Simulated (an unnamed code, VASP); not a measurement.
# ZrSe2: VASP beside the unnamed code, part 3 of 3

Aim: how closely do two programs agree when they are given the same cell, functional and k mesh? The cell is taken from a series of runs on this material, whose earlier steps may have relaxed, scaled, displaced or heated it; both programs get it as it stands.

VASP 6.6.1 and the unnamed code.

So far: Starting point; the unnamed code: zone-centre phonons, PBE, pair 1; VASP: zone-centre phonons, PBE, pair 1; Comparison.

## (5) VASP: zone-centre phonons, PBE, pair 2

Level of this step: PBE; plane waves and PAW (Zr_sv, Se) (VASP).

Second derivatives magnify differences that forces hide, and they need a tight electronic threshold.

The input, INCAR:

```
SYSTEM = ZrSe2
PREC = Accurate
ENCUT = 500
EDIFF = 1E-08
NELM = 120
ISMEAR = 0
SIGMA = 0.01
LREAL = .FALSE.
ALGO = Normal
GGA = PE
NBANDS = 18
LASPH = .TRUE.
LORBIT = 11
LWAVE = .FALSE.
LCHARG = .FALSE.
ISIF = 2
LDIPOL = .TRUE.
IDIPOL = 3
DIPOL = 0.5 0.5 0.334
LVHAR = .TRUE.
IBRION = 8
GGA_COMPAT = .FALSE.
EFERMI = MIDGAP
NELMDL = -8
KPAR = 2
```

The input, POSCAR:

```
ZrSe2
1.0
    3.9128587530      0.0000000000      0.0000000000
   -1.9564293765      3.3886350815      0.0000000000
    0.0000000000      0.0000000000     29.9272000000
Zr Se
1 2
Direct
    0.0000000000      0.0000000000      0.3341441899
    0.3333333333      0.6666666667      0.3852536698
    0.6666666667      0.3333333333      0.2830347100
```

The input, KPOINTS:

```
Automatic mesh
0
Gamma
12 12 1
0 0 0
```

Potentials, in the order of the species: Zr_sv and Se (PBE family, release 64).

Command:

```sh
mpirun -np 2 vasp_std
```

Numbers of over 12 decimals in the logs are rounded to 6 here.

The log of the run:

```text
[... set-up lines as in an earlier step ...]
 entering main loop
       N       E                     dE             d eps       ncg     rms          rms(c)
DAV:   1     0.156937039341E+03    0.15694E+03   -0.94935E+03   892   0.913E+02
DAV:   2    -0.369105244772E+00   -0.15731E+03   -0.15425E+03   940   0.201E+02
DAV:   3    -0.207267296245E+02   -0.20358E+02   -0.20299E+02  1234   0.653E+01
DAV:   4    -0.214234243940E+02   -0.69669E+00   -0.69550E+00  1008   0.107E+01
[...]
DAV:  26    -0.195454502971E+02   -0.79357E-07    0.12316E-09   670   0.618E-05    0.102E-05
DAV:  27    -0.195454503485E+02   -0.51474E-07    0.13199E-09   562   0.478E-05    0.480E-06
DAV:  28    -0.195454503517E+02   -0.31716E-08    0.15700E-09   490   0.147E-05
   1 F= -.19545450E+02 E0= -.19545450E+02  d E =0.000000E+00
 Linear response reoptimize wavefunctions to high precision
DAV:   1    -0.195454503552E+02   -0.34649E-08    0.15792E-09   576   0.115E-05
DAV:   2    -0.195454503552E+02   -0.45475E-11    0.15860E-09   460   0.385E-06
[...]
RMM:  15    -0.817466250166E-01   -0.36319E-07    0.10740E-07  7086   0.457E-05    0.507E-06
RMM:  16    -0.817466364698E-01   -0.11453E-07   -0.49392E-08  7130   0.277E-05    0.300E-06
RMM:  17    -0.817466446478E-01   -0.81780E-08    0.28486E-08  6893   0.191E-05    0.605E-07
 first order change of Fermi-energy   0.10829E+00
 force on displaced ion       2 direction 1 :  -3.258   0.001   0.001
 Linear response progress:
  Degree of freedom:   4/  4
       N       E                     dE             d eps       ncg     rms          rms(c)
RMM:   1    -0.133803249995E+00   -0.13380E+00   -0.86873E-02  1781   0.151E+00
RMM:   2    -0.108582200599E+00    0.25221E-01   -0.13840E-02  1330   0.538E-01    0.168E-01
RMM:   3    -0.106635163761E+00    0.19470E-02   -0.47620E-03  1265   0.244E-01    0.103E-01
RMM:   4    -0.106699698879E+00   -0.64535E-04   -0.46284E-04  1432   0.871E-02    0.582E-02
[...]
RMM:  23    -0.107161769774E+00   -0.70143E-07   -0.40708E-08  1505   0.117E-05    0.445E-07
RMM:  24    -0.107161805521E+00   -0.35747E-07    0.71188E-08  1520   0.100E-05    0.300E-07
RMM:  25    -0.107161826912E+00   -0.21391E-07    0.50321E-08  1401   0.947E-06    0.988E-08
 first order change of Fermi-energy  -0.13570E+00
 force on displaced ion       2 direction 3 :   0.000  -0.000  -1.559
 Linear response finished
```

Parts of OUTCAR (step 5):

```text
  Total       -1.6445022     -1.6445022      0.0338579     -0.0000000      0.0000000      0.0000000
  in kB       -6.6398763     -6.6398763      0.1367055     -0.0000000      0.0000000      0.0000000
  external PRESSURE =      -4.3810157 kB  Pullay stress =       0.0000000 kB

 POSITION                                       TOTAL-FORCE (eV/Angst)
 -----------------------------------------------------------------------------------
      0.00000      0.00000     10.00000        -0.000000     -0.000000      0.000000
     -0.00000      2.25909     11.52956         0.000000      0.000000      0.014320
      1.95643      1.12955      8.47044        -0.000000      0.000000     -0.014320
 -----------------------------------------------------------------------------------
    total drift:                               -0.000000      0.000000      0.000020

[... 2 further parts left out ...]
```

## (6) the unnamed code: zone-centre phonons, PBE, pair 2

The same cell, functional and mesh now go to the unnamed code, which takes its cutoff from its data sets.

The cell is taken from a series of runs on this material, whose earlier steps may have relaxed, scaled, displaced or heated it; both programs get it as it stands.

The input, input.yaml:

```yaml
crystal:
  lattice:
    - [3.912858753, 0.0, 0.0]
    - [-1.9564293765, 3.3886350815, 0.0]
    - [0.0, 0.0, 29.9272]
  atoms:
    - { symbol: Zr, position: [0.0, 0.0, 0.3341441899] }
    - { symbol: Se, position: [0.3333333333, 0.6666666667, 0.3852536698] }
    - { symbol: Se, position: [0.6666666667, 0.3333333333, 0.28303471] }
  periodic: [true, true, false]
kpoints:
  mp_grid: { grid: [12, 12, 1] }
hamiltonian:
  xc: pbe
  pseudopotentials: { kind: paw, paw: { folder: soft_1 } }
scf:
  occupations: { method: fixed }
output:
  eigenvalues: true
phonons:
  method: dfpt
```

Command:

```sh
dft run input.yaml --threads 4 --pin off --max-ram 16384MiB --backend cpu --events-out ev --progress --plain --runs-dir out
```

The log of the run:

```text
[...]
Crystal: 3 atoms, lattice volume = 396.812 Å³
Basis set: ecut = 420 eV, 7853 PW (Γ), exchange–correlation on 54×54×432 points (8 copies of the dense FFT grid, shifted against one another)
Bands: 27, of which v1, the nominal top of the filled ones, is band 22 counted from 1 (21 counted from 0)
Symmetry: 12 space group operations
[...]
k-point 2: bands = [... 18 lower, -8.2268, -7.2836, -6.4682, -6.2650, -4.6366, -4.0005, -3.4924, -2.1852, ... 1 higher]
  k-point 42: bands = [... 18 lower, -8.2975, -7.8583, -7.8583, -7.0061, -4.1401, -3.6004, -3.3184, -1.9609, ... 1 higher]
[...]
ASR residual: 7.334e-5 → 0.000e0 eV/Å²; symmetrization residual: 2.437e-5 eV/Å²
[...]
ASR residual per site (eV/Å²): 7.33e-5 3.30e-5 2.61e-5
  Γ frequencies (cm⁻¹): 0.00 0.00 0.00 92.54 92.54 138.52 138.52 174.03 231.73
[...]
[key lines of the parts left out:]
SCF converged after 11 iterations
Free energy (F): -15126.056187 eV
Fermi energy:    -5.868590 eV
```

The job ended after 36 s (4 threads of AMD EPYC 9R45 (Zen 5), shared host; peak memory 1.9 GiB).

## (7) Differences

What differs besides the data sets and the points named for the pairs above, as far as they apply: the data sets hold 44 valence electrons in the unnamed code (on its PAW soft_1 files) and 24 in VASP. Total energies have different zeros and are not compared.

Compared:

| quantity | unnamed code | VASP | difference |
| --- | --- | --- | --- |
| frequency 1 of the sorted lists (cm⁻¹) | 0.0 | -158.1 | +158.1 |

That frequency is where the two lists differ most. Here are all the zone-centre modes by rising frequency (cm⁻¹; imaginary ones negative). Three are rigid translations and should lie at zero:

| program | modes |
| --- | --- |
| unnamed code | 0.0, 0.0, 0.0, 92.5, 92.5, 138.5, 138.5, 174.0, 231.7 |
| VASP | -158.1, -1.6, -1.6, 94.9, 94.9, 138.9, 138.9, 174.4, 328.5 |

Not compared: the zone-centre modes one by one (VASP has an acoustic mode far from zero). Where the cell holds vacuum, a pressure given here is an average over it and none of the material.

## (8) Outcome

```yaml
difference_in_frequency_1_of_the_sorted_lists_zone_centre_phonons_pbe_pair_1: 159 cm⁻¹
difference_in_frequency_1_of_the_sorted_lists_zone_centre_phonons_pbe_pair_2: 158 cm⁻¹
```

The difference in frequency 1 of the sorted lists is 159 cm⁻¹ (zone-centre phonons, PBE, pair 1). The data sets hold unlike numbers of valence electrons (44 in the unnamed code and 24 in VASP), so part of the differences may come from the potentials. What causes the difference of the zone-centre phonons, PBE, pair 1 pair stays open here. What causes the difference of the zone-centre phonons, PBE, pair 2 pair stays open here. Such differences can come from data sets, numerical settings and the points named under the comparisons, not from the functional's error against experiment.

## Correction: the dipole correction in a response run

Step 3, named below, is in an earlier part.

The input of VASP's phonon run in step 3 combines linear response (IBRION = 8) with the dipole correction (LDIPOL). VASP doesn't warn of that, but in this version the combination can spoil the modes that move atoms along the normal. The modes show it: a free slab can be moved in any direction at no cost, so three of them must be zero, yet only two lie within 10 cm⁻¹ of zero.

The rerun leaves the dipole correction out. Changes to INCAR:

```diff
-LDIPOL = .TRUE.
-IDIPOL = 3
-DIPOL = 0.5 0.5 0.334
-LVHAR = .TRUE.
-KPAR = 2
+KPAR = 8
```

KPAR shares the k points among the ranks. The runs of the test:

| run | LDIPOL |
| --- | --- |
| first run | on |
| rerun | off |
| finite displacements | on |

The modes in cm⁻¹, with imaginary ones negative and each column sorted, so that a row need not be the same vibration throughout:

| no. | first run | rerun | finite displacements |
| --- | --- | --- | --- |
| 1 | -159.2 | -0.2 | -0.1 |
| 2 | -1.2 | 0.0 | -0.1 |
| 3 | 0.0 | 0.0 | 0.0 |
| 4 | 90.9 | 88.2 | 88.1 |
| 5 | 94.7 | 93.1 | 93.3 |
| 6 | 136.2 | 136.2 | 136.3 |
| 7 | 140.9 | 140.9 | 140.9 |
| 8 | 176.4 | 176.3 | 176.3 |
| 9 | 331.2 | 235.3 | 235.8 |

Finite displacements (IBRION = 6) are an independent check, and do work with the dipole correction. Row by row, the rerun and that check differ by at most 0.5 cm⁻¹. The first run was on 2 MPI ranks of Intel Xeon Platinum 8559C (Emerald Rapids), shared host. The new runs used another build of VASP 6.6.1, on 8 MPI ranks of AMD EPYC (Zen 4) in a virtual machine, shared host.

Other runs of this study shared this setting, and were rerun too (modes are numbered from the lowest):

| run | quantity | first | rerun |
| --- | --- | --- | --- |
| PBE phonon run, first cell vector 3.913 Å (step 5) | mode 1 (cm⁻¹) | -158.1 | -0.2 |
|  | mode 9 (cm⁻¹) | 328.5 | 231.9 |

Row by row, the first run and the rerun differ most at no. 1 (-159.2 against -0.2 cm⁻¹) and no. 9 (331.2 against 235.3 cm⁻¹). These values supersede the first ones. Other numbers and conclusions above still rest on the first settings, and may be off too.

[Lines on the potential files, build, host, timing and source positions are cut from VASP's logs without a mark.]

[Logs are printed without paths, hosts, clocks, repeated set-up lines and the standing remarks that a program may print on its own settings, such as how far it seeks lower states.]

[Hosts, paths, dates, database ids (printed as entryN), source tags and the programs' standing remarks are cut or masked in the printed files.]

[VASP runs that did not converge can be left out without a line of their own.]
